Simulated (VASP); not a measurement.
# BP (F-43m) in VASP: further runs

The runs below take BP through relaxation of cell and atoms, with PBEsol, LDA, PBE, PBE+D3(BJ).

Program: VASP 6.6.1. These are calculated values, not measurements. Logs are shortened: lines on timing, memory, paths and dates and some standing lists are left out, and cuts for length are marked.

## Step 1: The structure

It takes space group F-43m (No. 216, cubic). Conventional cell: a = 4.532 Å, b = 4.532 Å, c = 4.532 Å, α = 90.00°, β = 90.00°, γ = 90.00°. B (site symmetry -43m) is surrounded by 4 P at 1.96 Å. Around P (site symmetry -43m) lie 4 B at 1.96 Å.

The cell is a database's computed one.

## Step 2: Relaxation of cell and atoms, PBEsol

INCAR reads:

```
ALGO = Normal ; EDIFF = 1E-7
EDIFFG = -0.005 ; ENCUT = 600
GGA = PS ; IBRION = 2
ISIF = 3 ; ISMEAR = 0
LASPH = True ; LCHARG = False
LREAL = False ; LWAVE = False
NELM = 100 ; NSW = 90
PREC = Accurate ; SIGMA = 0.02
```

KPOINTS reads:

```
k-points
0
Gamma
  10 10 10
```

POSCAR reads:

```
BP
1.0
    0.0000000000      2.2660723800      2.2660723800
    2.2660723800      0.0000000000      2.2660723800
    2.2660723800      2.2660723800      0.0000000000
B P
1 1
Direct
    0.0000000000      0.0000000000      0.0000000000
    0.7500000000      0.7500000000      0.7500000000
```

Potentials or basis: VASP PAW PBE potentials, release 64 (B, P).

Command:

```
$ cat potpaw_PBE.64/B/POTCAR potpaw_PBE.64/P/POTCAR > POTCAR
$ mpirun -np 1 vasp_std > vasp.out
```

OUTCAR:

```text
EDIFF = 1E-7
   EDIFFG = -0.005
   ENCUT = 600
   GGA = PS
   IBRION = 2
   ISIF = 3
   ISMEAR = 0
   LASPH = True
   LREAL = False
   NELM = 100
   NSW = 90
   PREC = Accurate

 ion  position               nearest neighbor table
   1  0.000  0.000  0.000-   2 1.96   2 1.96   2 1.96   2 1.96
   2  0.750  0.750  0.750-   1 1.96   1 1.96   1 1.96   1 1.96

  LATTYP: Found a face centered cubic cell.
 ALAT       =     4.5321447600

  Lattice vectors:

 A1 = (   0.0000000000,   2.2660723800,   2.2660723800)
 A2 = (   2.2660723800,   0.0000000000,   2.2660723800)
 A3 = (   2.2660723800,   2.2660723800,   0.0000000000)

Analysis of symmetry for initial positions (statically):
=====================================================================
 Subroutine PRICEL returns:
 Original cell was already a primitive cell.

 Routine SETGRP: Setting up the symmetry group for a
 face centered cubic supercell.

 Subroutine GETGRP returns: Found 24 space group operations
 (whereof 24 operations were pure point group operations)
 out of a pool of 48 trial point group operations.

The static configuration has the point symmetry T_d .

Analysis of symmetry for dynamics (positions and initial velocities):
=====================================================================
 Subroutine PRICEL returns:
 Original cell was already a primitive cell.

 Routine SETGRP: Setting up the symmetry group for a
 face centered cubic supercell.

 Subroutine GETGRP returns: Found 24 space group operations
 (whereof 24 operations were pure point group operations)
 out of a pool of 48 trial point group operations.

The dynamic configuration has the point symmetry T_d .

 Subroutine INISYM returns: Found 24 space group operations
 (whereof 24 operations are pure point group operations),
 and found     1 'primitive' translations

----------------------------------------------------------------------------------------

                                     Primitive cell

  volume of cell :      23.2729

  direct lattice vectors                    reciprocal lattice vectors
     0.000000000  2.266072380  2.266072380    -0.220646085  0.220646085  0.220646085
     2.266072380  0.000000000  2.266072380     0.220646085 -0.220646085  0.220646085
     2.266072380  2.266072380  0.000000000     0.220646085  0.220646085 -0.220646085

  length of vectors
     3.204710293  3.204710293  3.204710293     0.382170230  0.382170230  0.382170230

  position of ions in fractional coordinates (direct lattice)
     0.000000000  0.000000000  0.000000000
     0.750000000  0.750000000  0.750000000

  ion indices of the primitive-cell ions
   primitive index   ion index
                 1           1
                 2           2

----------------------------------------------------------------------------------------

 KPOINTS: k-points

Automatic generation of k-mesh.
 Grid dimensions read from file:
 generate k-points for:   10   10   10

 Generating k-lattice:

  Cartesian coordinates                     Fractional coordinates (reciprocal lattice)
    -0.022064609  0.022064609  0.022064609     0.100000000  0.000000000  0.000000000
     0.022064609 -0.022064609  0.022064609     0.000000000  0.100000000  0.000000000
     0.022064609  0.022064609 -0.022064609     0.000000000  0.000000000  0.100000000

  Length of vectors
     0.038217023  0.038217023  0.038217023

  Shift w.r.t. Gamma in fractional coordinates (k-lattice)
     0.000000000  0.000000000  0.000000000

 Subroutine IBZKPT returns following result:
 ===========================================

 Found     47 irreducible k-points:

 Following reciprocal coordinates:
            Coordinates               Weight
  0.000000  0.000000  0.000000      1.000000
  0.100000  0.000000  0.000000      8.000000
  0.200000  0.000000  0.000000      8.000000
  0.300000  0.000000  0.000000      8.000000
  0.400000  0.000000  0.000000      8.000000
  0.500000  0.000000  0.000000      4.000000
[... 16 lines left out ...]
  0.300000  0.300000  0.000000      6.000000
  0.400000  0.300000  0.000000     24.000000
 [... further k-points ...]
   k-points           NKPTS =     47   k-points in BZ     NKDIM =     47   number of bands    NBANDS=      8
   number of dos      NEDOS =    301   number of ions     NIONS =      2
   total plane-waves  NPLWV =  21952
   dimension x,y,z NGX =    28 NGY =   28 NGZ =   28
   dimension x,y,z NGXF=    56 NGYF=   56 NGZF=   56
   ions per type =               1   1
   NGX,Y,Z   is equivalent  to a cutoff of  14.53, 14.53, 14.53 a.u.
   NGXF,Y,Z  is equivalent  to a cutoff of  29.05, 29.05, 29.05 a.u.
 SYSTEM =  unknown system
   PREC   = accura    normal or accurate (medium, high low for compatibility)
   ISTART =      0    job   : 0-new  1-cont  2-samecut
   ICHARG =      2    charge: 1-file 2-atom 10-const
   ISPIN  =      1    spin polarized calculation?
   LNONCOLLINEAR =      F non collinear calculations
   LSORBIT =      F    spin-orbit coupling
   LASPH  =      T    aspherical Exc in radial PAW
   ENCUT  =  600.0 eV  44.10 Ry    6.64 a.u.   6.40  6.40  6.40*2*pi/ulx,y,z
   NELM   =    100;   NELMIN=  2; NELMDL= -5     # of ELM steps
   EDIFF  = 0.1E-06   stopping-criterion for ELM
   LREAL  =      F    real-space projection
   EDIFFG = -.5E-02   stopping-criterion for IOM
   NSW    =     90    number of steps for IOM
   IBRION =      2    ionic relax: 0-MD 1-quasi-New 2-CG
   NFREE  =      1    steps in history (QN), initial steepest desc. (CG)
   ISIF   =      3    stress and relaxation
   ISYM   =      2    0-nonsym 1-usesym 2-fastsym
   POTIM  = 0.5000    time-step for ionic-motion
   TEBEG  =    0.0;   TEEND  =   0.0 temperature during run
   PSTRESS=    0.0 pullay stress
   NELECT =       8.0000    total number of electrons
   NUPDOWN=      -1.0000    fix difference up-down
   EMIN   =  10.00;   EMAX   =-10.00  energy-range for DOS
   EFERMI =   0.00;   METHOD = LEGACY
   ISMEAR =     0;   SIGMA  =   0.02  broadening in eV -4-tet -1-fermi 0-gaus
   EFERMI_NEDOS =   21; number of points for ismear=-14 and -15
   IALGO  =     38    algorithm
   IMIX   =      4    mixing-type and parameters
     AMIX     =   0.40;   BMIX     =  1.00
     AMIX_MAG =   1.60;   BMIX_MAG =  1.00
  volume/ion in A,a.u.               =      11.64        78.53
  Fermi-wavevector in a.u.,A,eV,Ry     =   1.146800  2.167138 17.893708  1.315150
  Thomas-Fermi vector in A             =   2.283483
   LORBIT       =      0    0 simple, 1 ext, 2 COOP (PROOUT), +10 PAW based schemes
   GGA     = PS    functional components
   LHFCALC =     F    Hartree Fock is set to
   AEXX    =    0.0000 exact exchange contribution
   IVDW    =     0    specifies the selected vdW correction
   LEPSILON=     F    determine dielectric tensor
   LRPA    =     F    only Hartree local field effects (RPA)
 conjugate gradient relaxation of ions
 non-spin polarized calculation
 Gauss-broadening in eV      SIGMA  =   0.02
  energy-cutoff  :      600.00
  volume of cell :       23.27
 maximum number of plane-waves:       794
 NGX is ok and might be reduce to    28
   NGX = 13   NGY = 13   NGZ = 13

--------------------------------------- Ionic step        1  -------------------------------------------

 number of electron       8.0000000 magnetization

 Free energy of the ion-electron system (eV)
  ---------------------------------------------------
  ext. energy  EPLUGINS =         0.00000000
  ---------------------------------------------------
  free energy    TOTEN  =       -13.67466720 eV

  energy without entropy =      -13.67466720  energy(sigma->0) =      -13.67466720

------------------------ aborting loop because EDIFF is reached ----------------------------------------

  FORCE on cell =-STRESS in cart. coord.  units (eV):
  Direction    XX          YY          ZZ          XY          YZ          ZX
  --------------------------------------------------------------------------------------
  -------------------------------------------------------------------------------------
  Total       -0.1771688     -0.1771688     -0.1771688     -0.0000000     -0.0000000      0.0000000
  in kB      -12.1968153    -12.1968153    -12.1968153     -0.0000000     -0.0000000      0.0000000
  external PRESSURE =     -12.1968153 kB  Pullay stress =       0.0000000 kB

 VOLUME and BASIS-vectors are now :
 -----------------------------------------------------------------------------
  energy-cutoff  :      600.00
  volume of cell :       23.27
      direct lattice vectors                 reciprocal lattice vectors
     0.000000000  2.266072380  2.266072380    -0.220646085  0.220646085  0.220646085
     2.266072380  0.000000000  2.266072380     0.220646085 -0.220646085  0.220646085
     2.266072380  2.266072380  0.000000000     0.220646085  0.220646085 -0.220646085
[... 37 lines left out ...]
 POSITION                                       TOTAL-FORCE (eV/Angst)
 -----------------------------------------------------------------------------------
      0.00000      0.00000      0.00000         0.000000     -0.000000      0.000000
      3.38458      3.38458      3.38458        -0.000000      0.000000     -0.000000
 -----------------------------------------------------------------------------------
    total drift:                                0.000000      0.000000     -0.000000

  FREE ENERGIE OF THE ION-ELECTRON SYSTEM (eV)
  ---------------------------------------------------
  free  energy   TOTEN  =       -13.6749448362 eV

  energy  without entropy=      -13.6749448362  energy(sigma->0) =      -13.67494484

--------------------------------------- Ionic step        3  -------------------------------------------

 number of electron       8.0000000 magnetization

 Free energy of the ion-electron system (eV)
  ---------------------------------------------------
  ext. energy  EPLUGINS =         0.00000000
  ---------------------------------------------------
  free energy    TOTEN  =       -13.67531884 eV

  energy without entropy =      -13.67531884  energy(sigma->0) =      -13.67531884

 E-fermi :   7.6772     XC(G=0): -11.0930

 val. band max:        7.5379616898   @ k =   0.0000   0.0000   0.0000
 cond. band min:       8.6544293595   @ k =   0.4000   0.4000   0.0000
 fundamental gap:      1.1164676696
 Fermi energy:         7.6772284925

 k-point     1 :       0.0000    0.0000    0.0000
  band No.  band energies     occupation
      1      -8.0601      2.00000
      2       7.5380      2.00000
      3       7.5380      2.00000
      4       7.5380      2.00000
      5      10.9115      0.00000
      6      10.9115      0.00000
      7      10.9115      0.00000
      8      15.0512      0.00000

 k-point     2 :       0.1000    0.0000    0.0000
  band No.  band energies     occupation
      1      -7.8777      2.00000
      2       6.2155      2.00000
      3       7.2364      2.00000
      4       7.2364      2.00000
      5      11.3276      0.00000
      6      11.3276      0.00000
      7      11.3583      0.00000
      8      15.5577      0.00000
[... 221 lines left out ...]
 k-point    23 :       0.3000    0.3000    0.0000
  band No.  band energies     occupation
      1      -5.9177      2.00000
      2       2.6956      2.00000
      3       4.2570      2.00000
      4       4.2570      2.00000
      5       8.9569      0.00000
      6      11.3087      0.00000
      7      16.4468      0.00000
      8      16.4468      0.00000

 k-point    24 :       0.4000    0.3000    0.0000
  band No.  band energies     occupation
      1      -5.0797      2.00000
      2       1.3492      2.00000
      3       3.4067      2.00000
      4       3.9590      2.00000
      5       9.2413      0.00000
      6      11.0315      0.00000
      7      17.0652      0.00000
      8      17.0689      0.00000

 [... further k-points ...]

------------------------ aborting loop because EDIFF is reached ----------------------------------------

  FORCE on cell =-STRESS in cart. coord.  units (eV):
  Direction    XX          YY          ZZ          XY          YZ          ZX
  --------------------------------------------------------------------------------------
  -------------------------------------------------------------------------------------
  Total        0.0006748      0.0006748      0.0006748      0.0000000      0.0000000      0.0000000
  in kB        0.0467940      0.0467940      0.0467940      0.0000000      0.0000000      0.0000000
  external PRESSURE =       0.0467940 kB  Pullay stress =       0.0000000 kB

 VOLUME and BASIS-vectors are now :
 -----------------------------------------------------------------------------
  energy-cutoff  :      600.00
  volume of cell :       23.10
      direct lattice vectors                 reciprocal lattice vectors
    -0.000000000  2.260543913  2.260543913    -0.221185705  0.221185705  0.221185705
     2.260543913  0.000000000  2.260543913     0.221185705 -0.221185705  0.221185705
     2.260543913  2.260543913  0.000000000     0.221185705  0.221185705 -0.221185705

 POSITION                                       TOTAL-FORCE (eV/Angst)
 -----------------------------------------------------------------------------------
      0.00000      0.00000      0.00000         0.000000     -0.000000     -0.000000
      3.39082      3.39082      3.39082        -0.000000      0.000000      0.000000
 -----------------------------------------------------------------------------------
    total drift:                                0.000000      0.000000     -0.000000

  FREE ENERGIE OF THE ION-ELECTRON SYSTEM (eV)
  ---------------------------------------------------
  free  energy   TOTEN  =       -13.6753188352 eV

  energy  without entropy=      -13.6753188352  energy(sigma->0) =      -13.67531884

 reached required accuracy - stopping structural energy minimisation
```

Run time: 21 s. Hardware: 1 thread of Intel Xeon Platinum 8488C (Sapphire Rapids), shared host; peak memory 0.15 GiB.

Results:

```yaml
Free_energy: -13.6753 eV
Relaxed_volume: 11.55 Å³/atom
Relaxed_cell: a = 3.197 Å, b = 3.197 Å, c = 3.197 Å, α = 60.00°, β = 60.00°, γ = 60.00°
Space_group_after_relaxing_to_0.05_Å: F-43m (No. 216)
Energy_gained_by_relaxing: 0.3 meV/atom
Ionic_steps: 3
Pressure_after_relaxing: 0.0 GPa
Band_gap_on_the_k_mesh: 1.12 eV, indirect (least direct gap 3.37 eV)
```

Step by step:
| step | energy change (eV) | largest force (eV/Å) | pressure (GPa) | volume (Å³) |
| --- | --- | --- | --- | --- |
| 1 | 0.0000 | 0.0000 | -1.22 | 23.27 |
| 2 | -0.0003 | 0.0000 | 0.95 | 22.98 |
| 3 | -0.0007 | 0.0000 | 0.00 | 23.10 |

Final structure:
```
B P
1.0
     0.00000    2.26054    2.26054
     2.26054    0.00000    2.26054
     2.26054    2.26054    0.00000
B P
1 1
Direct
  0.00000 0.00000 0.00000
  0.75000 0.75000 0.75000
```

Caveat: the PAW data sets were made with another functional, which shifts forces and pressure a little.

(Continued in part 2 of 2.)
